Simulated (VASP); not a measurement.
# BP in VASP: relaxation of cell and atoms with PBE

Aim: the relaxation of cell and atoms of BP with PBE.

Everything below comes from runs of VASP 6.6.1. Logs are shortened: lines on timing, memory, paths and dates and some standing lists are left out, and cuts for length are marked.

## (1) The cell of the first run

The cell holds a slab with vacuum, 2 atoms: a = 3.091 Å, b = 3.091 Å, c = 16.000 Å, α = 90.00°, β = 90.00°, γ = 120.00°.

## (2) Relaxation of cell and atoms, PBE

Contents of INCAR:

```
PREC = Accurate ; ENCUT = 500
EDIFF = 1E-7 ; ISMEAR = -1
SIGMA = 0.02 ; LREAL = F
LASPH = T ; NELM = 120
ALGO = Normal ; ISIF = 3
LWAVE = F ; LCHARG = F
LDIPOL = T ; IDIPOL = 3
DIPOL = 0.5 0.5 0.512 ; GGA = PE
IBRION = 2 ; NSW = 80
EDIFFG = -0.005 ; GGA_COMPAT = F
NELMIN = 4 ; NELMDL = -8
```

Contents of KPOINTS:

```
regular mesh
0
Gamma
  12 12 1
```

Contents of POSCAR:

```
BP
1.0
    3.0907006461      0.0000000000      0.0000000000
   -1.5453503230      2.6766252750      0.0000000000
    0.0000000000      0.0000000000     16.0000000000
B P
1 1
Direct
    0.3333333333      0.6666666667      0.5000000000
    0.6666666667      0.3333333333      0.5250000000
```

Potentials or basis: VASP PAW PBE potentials, release 64 (B, P).

Started as:

```
$ cat potpaw_PBE.64/B/POTCAR potpaw_PBE.64/P/POTCAR > POTCAR
$ mpirun -np 1 vasp_std > vasp.out
```

OUTCAR:

```text
PREC = Accurate
   ENCUT = 500
   EDIFF = 1E-7
   ISMEAR = -1
   LREAL = F
   LASPH = T
   NELM = 120
   ISIF = 3
   GGA = PE
   IBRION = 2
   NSW = 80
   EDIFFG = -0.005
   NELMIN = 4
   NELMDL = -8

 ion  position               nearest neighbor table
   1  0.333  0.667  0.500-   2 1.83   2 1.83   2 1.83
   2  0.667  0.333  0.525-   1 1.83   1 1.83   1 1.83

  LATTYP: Found a hexagonal cell.
 ALAT       =     3.0907006461
 C/A-ratio  =     5.1768197027

  Lattice vectors:

 A1 = (   3.0907006461,   0.0000000000,   0.0000000000)
 A2 = (  -1.5453503230,   2.6766252750,   0.0000000000)
 A3 = (   0.0000000000,   0.0000000000,  16.0000000000)

Analysis of symmetry for initial positions (statically):
=====================================================================
 Subroutine PRICEL returns:
 Original cell was already a primitive cell.

 Routine SETGRP: Setting up the symmetry group for a
 hexagonal supercell.

 Subroutine GETGRP returns: Found  6 space group operations
 (whereof  6 operations were pure point group operations)
 out of a pool of 24 trial point group operations.

The static configuration has the point symmetry C_3v.

Analysis of symmetry for dynamics (positions and initial velocities):
=====================================================================
 Subroutine PRICEL returns:
 Original cell was already a primitive cell.

 Routine SETGRP: Setting up the symmetry group for a
 hexagonal supercell.

 Subroutine GETGRP returns: Found  6 space group operations
 (whereof  6 operations were pure point group operations)
 out of a pool of 24 trial point group operations.

The dynamic configuration has the point symmetry C_3v.

 Subroutine INISYM returns: Found  6 space group operations
 (whereof  6 operations are pure point group operations),
 and found     1 'primitive' translations

----------------------------------------------------------------------------------------

                                     Primitive cell

  volume of cell :     132.3624

  direct lattice vectors                    reciprocal lattice vectors
     3.090700646  0.000000000  0.000000000     0.323551231  0.186802391  0.000000000
    -1.545350323  2.676625275  0.000000000     0.000000000  0.373604781  0.000000000
     0.000000000  0.000000000 16.000000000     0.000000000  0.000000000  0.062500000

  length of vectors
[... 108 lines left out ...]
 non-spin polarized calculation
  energy-cutoff  :      500.00
  volume of cell :      132.36
 maximum number of plane-waves:      3407
 NGX is ok and might be reduce to    24
   NGX = 11   NGY = 11   NGZ = 59

--------------------------------------- Ionic step        1  -------------------------------------------

 number of electron       7.9999999 magnetization

 Free energy of the ion-electron system (eV)
  ---------------------------------------------------
  ext. energy  EPLUGINS =         0.00000000
  ---------------------------------------------------
  free energy    TOTEN  =       -11.83183662 eV

  energy without entropy =      -11.83183662  energy(sigma->0) =      -11.83183662

------------------------ aborting loop because EDIFF is reached ----------------------------------------

  FORCE on cell =-STRESS in cart. coord.  units (eV):
  Direction    XX          YY          ZZ          XY          YZ          ZX
  --------------------------------------------------------------------------------------
  -------------------------------------------------------------------------------------
  Total        3.2323284      3.2323284     -0.4383003      0.0000000     -0.0000000     -0.0000000
  in kB       39.1256493     39.1256493     -5.3053970      0.0000000     -0.0000000     -0.0000000
  external PRESSURE =      24.3153005 kB  Pullay stress =       0.0000000 kB
[... 93 lines left out ...]
  FREE ENERGIE OF THE ION-ELECTRON SYSTEM (eV)
  ---------------------------------------------------
  free  energy   TOTEN  =       -11.9972926121 eV

  energy  without entropy=      -11.9972926121  energy(sigma->0) =      -11.99729261

 vacuum level on the upper side and lower side of the slab       (xc-potential included)        -0.019         0.000

[... ionic steps 4 to 8 ...]

--------------------------------------- Ionic step        9  -------------------------------------------

 number of electron       8.0000000 magnetization

------------------------ aborting loop because EDIFF is reached ----------------------------------------
[... 71 lines left out ...]
 number of electron       8.0000000 magnetization

 dipolmoment           0.000000      0.000000      0.000010 electrons x Angstroem

 Free energy of the ion-electron system (eV)
  ---------------------------------------------------
  ext. energy  EPLUGINS =         0.00000000
  ---------------------------------------------------
  free energy    TOTEN  =       -12.17097296 eV

  energy without entropy =      -12.17097296  energy(sigma->0) =      -12.17097296

 E-fermi :  -2.6053     XC(G=0):  -2.7492

 val. band max:       -3.0462290956   @ k =   0.3333   0.3333   0.0000
 cond. band min:      -2.1397387036   @ k =   0.3333   0.3333   0.0000
 fundamental gap:      0.9064903919
 Fermi energy:        -2.6052939368

 k-point     1 :       0.0000    0.0000    0.0000
  band No.  band energies     occupation
      1     -16.7196      2.00000
      2      -7.1821      2.00000
      3      -4.6880      2.00000
      4      -4.6880      2.00000
      5       0.7200      0.00000
      6       1.6252      0.00000
      7       1.6252      0.00000
      8       1.9561      0.00000
[... 188 lines left out ...]
 k-point    19 :       0.3333    0.3333    0.0000
  band No.  band energies     occupation
      1     -13.2914      2.00000
      2     -10.9418      2.00000
      3      -9.2947      2.00000
      4      -3.0462      2.00000
      5      -2.1397      0.00000
      6       3.3562      0.00000
      7       4.2563      0.00000
      8       5.4519      0.00000

------------------------ aborting loop because EDIFF is reached ----------------------------------------

 vacuum level on the upper side and lower side of the slab       (xc-potential included)        -0.009        -0.009

  FORCE on cell =-STRESS in cart. coord.  units (eV):
  Direction    XX          YY          ZZ          XY          YZ          ZX
  --------------------------------------------------------------------------------------
  -------------------------------------------------------------------------------------
  Total        0.0064597      0.0064597     -0.0076647      0.0000000     -0.0000000     -0.0000000
  in kB        0.0750688      0.0750688     -0.0890723      0.0000000     -0.0000000     -0.0000000
  external PRESSURE =       0.0203551 kB  Pullay stress =       0.0000000 kB
[... 17 lines left out ...]
  FREE ENERGIE OF THE ION-ELECTRON SYSTEM (eV)
  ---------------------------------------------------
  free  energy   TOTEN  =       -12.1709729639 eV

  energy  without entropy=      -12.1709729639  energy(sigma->0) =      -12.17097296

 reached required accuracy - stopping structural energy minimisation

 vacuum level on the upper side and lower side of the slab         2.072         2.072
```

CONTCAR:

```text
BP
   1.00000000000000
     3.2122532461586482    0.0000000000019843   -0.0000000000000000
    -1.6061266230256392    2.7818929145441635    0.0000000000000000
     0.0000000000000000    0.0000000000000001   15.4281808705032777
  B               P
     1     1
Direct
     0.3333333332999970    0.6666666667000030    0.5125127732762477
     0.6666666667000030    0.3333333332999970    0.5124872267237509

  0.00000000E+00  0.00000000E+00  0.00000000E+00
  0.00000000E+00  0.00000000E+00  0.00000000E+00
```

Run time: 4.1 min. Hardware: 1 thread of Intel Xeon 8481C, shared host; peak memory 0.25 GiB.

Results:

```
Free energy                           : -12.1710 eV
Relaxed cell                          : a = 3.212 Å, b = 3.212 Å, c = 15.428 Å, α = 90.00°, β = 90.00°, γ = 120.00°
Space group after relaxing (to 0.1 Å) : P-6m2 (No. 187)
Energy gained by relaxing             : 169.6 meV/atom
Ionic steps                           : 11
Band gap on the k mesh                : 0.91 eV
```

Step by step:
```csv
step,energy change (eV),largest force (eV/Å),pressure (GPa),volume (Å³)
1,0.0000,1.0746,2.43,132.36
2,-0.0740,0.9866,-2.55,152.18
3,-0.1655,1.1048,-0.76,143.37
4,-0.2714,0.6277,-0.56,141.99
5,-0.3309,0.1592,-0.47,140.24
6,-0.3351,0.0222,-0.48,139.67
7,-0.3225,0.0351,1.05,134.63
8,-0.3390,0.0270,-0.01,138.01
9,-0.3390,0.0271,0.00,137.98
10,-0.3391,0.0199,0.00,137.95
11,-0.3391,0.0010,0.00,137.87
```

Final structure:
```cif
data_structure
_symmetry_space_group_name_H-M 'P 1'
_symmetry_Int_Tables_number 1
_cell_length_a 3.2123
_cell_length_b 3.2123
_cell_length_c 15.4282
_cell_angle_alpha 90.000
_cell_angle_beta 90.000
_cell_angle_gamma 120.000
_cell_volume 137.87
loop_
_atom_site_label
_atom_site_type_symbol
_atom_site_fract_x
_atom_site_fract_y
_atom_site_fract_z
_atom_site_occupancy
B1 B 0.33333 0.66667 0.51251 1
P1 P 0.66667 0.33333 0.51249 1
```

Levels at points of the mesh, in eV from the valence-band top:
| k point | band 1 | band 2 | band 3 | band 4 | band 5 | band 6 | band 7 | band 8 |
| --- | --- | --- | --- | --- | --- | --- | --- | --- |
| (0.00, 0.00, 0.00) | -13.67 | -4.14 | -1.64 | -1.64 | 3.77 | 4.67 | 4.67 | 5.00 |
| (0.50, 0.00, 0.00) | -10.89 | -8.31 | -3.63 | -1.05 | 1.48 | 2.85 | 7.86 | 8.79 |

Caveat: the relaxation moved the vacuum too, so the length across it says nothing of the material.

Follow-up:

A setting needs another look in the VASP run above. ISIF = 3 relaxes the whole cell, including the vector across the vacuum. That length has no physical value to relax to, so the relaxed volume means nothing, and if the vacuum shrinks the periodic images begin to interact. Only the in-plane vectors should relax.

So the calculation was run again with this line in the INCAR, all else as before:

```
LATTICE_CONSTRAINTS = .TRUE. .TRUE. .FALSE.
```

|  | first run | second run |
| --- | --- | --- |
| length of the vector across the vacuum (Å) | 15.428 | 16.000 |
| relaxed length of the first cell vector (Å) | 3.212 | 3.213 |
| relaxed length of the second cell vector (Å) | 3.212 | 3.213 |
| gap on the k mesh (eV) | 0.91 | 0.91 |

The first run's third vector and volume are artefacts of the relaxation. The in-plane vectors agree to 0.002 Å, so those stand.

Both runs used VASP 6.6.1, the later one in a build with local bug fixes that don't change this comparison. The second took 160 s on one core of an Intel Xeon 6975P-C, on a shared host.
